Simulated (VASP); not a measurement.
Input of a VASP 6.6.1 run:

The input INCAR:

```
SYSTEM = C2N
PREC = Accurate
ENCUT = 600
EDIFF = 1E-7
ISMEAR = 0
SIGMA = 0.1
LREAL = .FALSE.
LASPH = .TRUE.
NELM = 100
ALGO = Normal
ISIF = 3
LWAVE = .FALSE.
LCHARG = .FALSE.
GGA = PE
IBRION = 2
NSW = 90
EDIFFG = -0.04
```

The input KPOINTS:

```
regular mesh
0
G
  3 3 6
  0 0 0
```

POSCAR

```
C2N
1.0
    6.1227358329      0.0000000000      0.0000000000
   -3.0613679165      5.3024447720      0.0000000000
    0.0000000000      0.0000000000      2.4953105627
C N
4 2
Direct
    0.6666666667      0.3333333333      0.2500000000
    0.3333333333      0.6666666667      0.7500000000
    0.0000000000      0.0000000000      0.0000000000
    0.0000000000      0.0000000000      0.5000000000
    0.6666666667      0.3333333333      0.7500000000
    0.3333333333      0.6666666667      0.2500000000
```

Potentials or basis: VASP PAW PBE potentials, release 64 (C, N).

The run is started by

```console
$ cat potpaw_PBE.64/C/POTCAR potpaw_PBE.64/N/POTCAR > POTCAR
$ mpirun -np 1 vasp_std > vasp.out
```

(1) Estimate the relaxed volume.

(2) Predict the relaxed cell.

(3) Predict the space group after relaxing (to 0.1 Å).

## Answers

(1) 13.51 Å³/atom.

(2) a = 6.123 Å, b = 6.123 Å, c = 2.497 Å, α = 90.00°, β = 90.00°, γ = 120.00°.

(3) P6_3/mmc (No. 194).

Caveat: the k points lie up to 0.42 Å⁻¹ apart in the final cell; the highest band isn't always empty, so the run may have too few bands.

The PBE cell relaxation behind this (6 atoms in its input) took 40 s (wall time) on one MPI rank of AMD EPYC 9R45 (Zen 5). The host was shared, so the time is rough.

A second look at the settings:

The output of the VASP run above holds a warning:

```
Your highest band is occupied at some k-points! Unless you are
performing a calculation for an insulator or semiconductor, without
unoccupied bands, you have included TOO FEW BANDS!! Please increase
the parameter NBANDS in file INCAR to ensure that the highest band
is unoccupied at all k-points. It is always recommended to include
a few unoccupied bands to accelerate the convergence of
molecular-dynamics runs (even for insulators or semiconductors),
since the presence of unoccupied bands improves wavefunction
prediction and helps to suppress 'band-crossings'.
```

With 17 bands the highest one wasn't always empty. A run without an empty band can't tell whether further states should be occupied, and if they should, its results are off.

So the calculation was run again with this line in the INCAR, and nothing else changed:

```
NBANDS = 24
```

The warning no longer appears.

|  | first run | second run |
| --- | --- | --- |
| relaxed volume per atom (Å³) | 13.51 | 13.51 |
| relaxed length of the first cell vector (Å) | 6.123 | 6.124 |
| relaxed length of the third cell vector (Å) | 2.497 | 2.496 |

Here the values hardly move, which could only be known by checking.

Both runs used VASP 6.6.1, the later one in a build with local bug fixes. The second took 38 s on one core of an Intel Xeon 6975P-C, on a shared host.
